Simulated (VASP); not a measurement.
A run of VASP 6.6.1:

POSCAR

```
ZrS2
1.0
    3.6743619257      0.0000000000      0.0000000000
   -1.8371809629      3.1820907704      0.0000000000
    0.0000000000      0.0000000000      5.8571358029
Zr S
1 2
Direct
    0.0000000000      0.0000000000      0.0000000000
    0.6666666667      0.3333333333      0.7537648221
    0.3333333333      0.6666666667      0.2462351779
```

File INCAR.step1:

```
PREC     = Accurate       # precision mode
ENCUT    = 500            # plane-wave cutoff, eV
EDIFF    = 1E-8           # SCF threshold, eV
ISMEAR   = 0              # smearing method
SIGMA    = 0.01           # smearing width, eV
LREAL    = F              # projectors in reciprocal space
LASPH    = T              # aspherical terms in the spheres
NELM     = 60             # most SCF steps
ALGO     = Normal         # electronic algorithm
LWAVE    = T              # write WAVECAR
LCHARG   = F              # write CHGCAR
GGA      = PE             # functional
```

Contents of INCAR.step2:

```
PREC     = Accurate       # precision mode
ENCUT    = 500            # plane-wave cutoff, eV
EDIFF    = 1E-8           # SCF threshold, eV
ISMEAR   = 0              # smearing method
SIGMA    = 0.01           # smearing width, eV
LREAL    = F              # projectors in reciprocal space
LASPH    = T              # aspherical terms in the spheres
NELM     = 1              # most SCF steps
ALGO     = Exact          # electronic algorithm
LWAVE    = T              # write WAVECAR
LCHARG   = F              # write CHGCAR
GGA      = PE             # functional
NBANDS   = 519            # bands
LOPTICS  = T              # frequency-dependent dielectric function
ISTART   = 1
```

Contents of INCAR.step3:

```
PREC     = Accurate       # precision mode
ENCUT    = 500            # plane-wave cutoff, eV
EDIFF    = 1E-8           # SCF threshold, eV
ISMEAR   = 0              # smearing method
SIGMA    = 0.01           # smearing width, eV
LREAL    = F              # projectors in reciprocal space
LASPH    = T              # aspherical terms in the spheres
ALGO     = EVGW0          # electronic algorithm
LWAVE    = F              # write WAVECAR
LCHARG   = F              # write CHGCAR
GGA      = PE             # functional
NELMGW   = 1            
NBANDS   = 519            # bands
ENCUTGW  = 200            # cutoff of the response function
NOMEGA   = 48             # frequency points
PRECFOCK = Fast         
ISTART   = 1            
NBANDSGW = 20
```

KPOINTS

```
Automatic mesh
0
Gamma
  6 6 2
```

Potentials or basis: VASP PAW PBE potentials, release 64 (Zr_sv_GW, S_GW).

Launch:

```bash
$ cat potpaw_PBE.64/Zr_sv_GW/POTCAR potpaw_PBE.64/S_GW/POTCAR > POTCAR
$ cp INCAR.step1 INCAR
$ mpirun -np 1 vasp_std > vasp.out
$ cp INCAR.step2 INCAR
$ mpirun -np 1 vasp_std > vasp.out
$ cp INCAR.step3 INCAR
$ mpirun -np 1 vasp_std > vasp.out
```

Hardware: 1 thread of Intel(R) Xeon(R) 6975P-C (Granite Rapids), with other jobs on the host.

Problem. How long does it take, and how much memory?

Solution. Wall time 90 min on 1 thread of Intel(R) Xeon(R) 6975P-C (Granite Rapids) (shared host), peak memory 1.7 GiB. Counts: k points 14.

Refining the calculation:

There is a warning in the output of the VASP run above:

```
Automatic setting of frequency mesh for GW failed. Frequency mesh
properly not suitable for determining QP energies. Consider
increasing number of kpoints.
```

The frequency grid, with NOMEGA = 48 and OMEGAMAX left to VASP, is too coarse for a Kohn–Sham gap of 0.88 eV. By default VASP stretches the grid to reach the deepest valence level, and Zr_sv_GW holds deep semicore states, so few points are left for the transitions near the gap. The warning speaks of k-points, but it appears when OMEGAMAX/NOMEGA is more than about half the Kohn–Sham gap, and a denser frequency grid ends it on the same k mesh.

So the calculation was run again with these lines in the INCAR, and nothing else changed:

```
NOMEGA = 96
OMEGAMAX = 30
```

The warning no longer appears. A third run, with NOMEGA = 192, tests whether that is enough.

|  | first run | second run | third run |
| --- | --- | --- | --- |
| quasiparticle gap (eV) | 1.97 | 1.83 | 1.80 |
| least direct quasiparticle gap (eV) | 2.71 | 2.56 | 2.53 |

The coarse grid made the gap 0.14 eV wider than the second run's. Refining further moves it by only 0.03 eV, so about 1.80 eV is the value to keep from these settings. The k mesh, the bands and the response cutoff are unchanged, so this says nothing about their convergence.

All runs used VASP 6.6.1, the later ones in a build with local bug fixes that don't change this comparison. The second took 88 min on one core of an Intel Xeon Platinum 8375C, on a shared host.
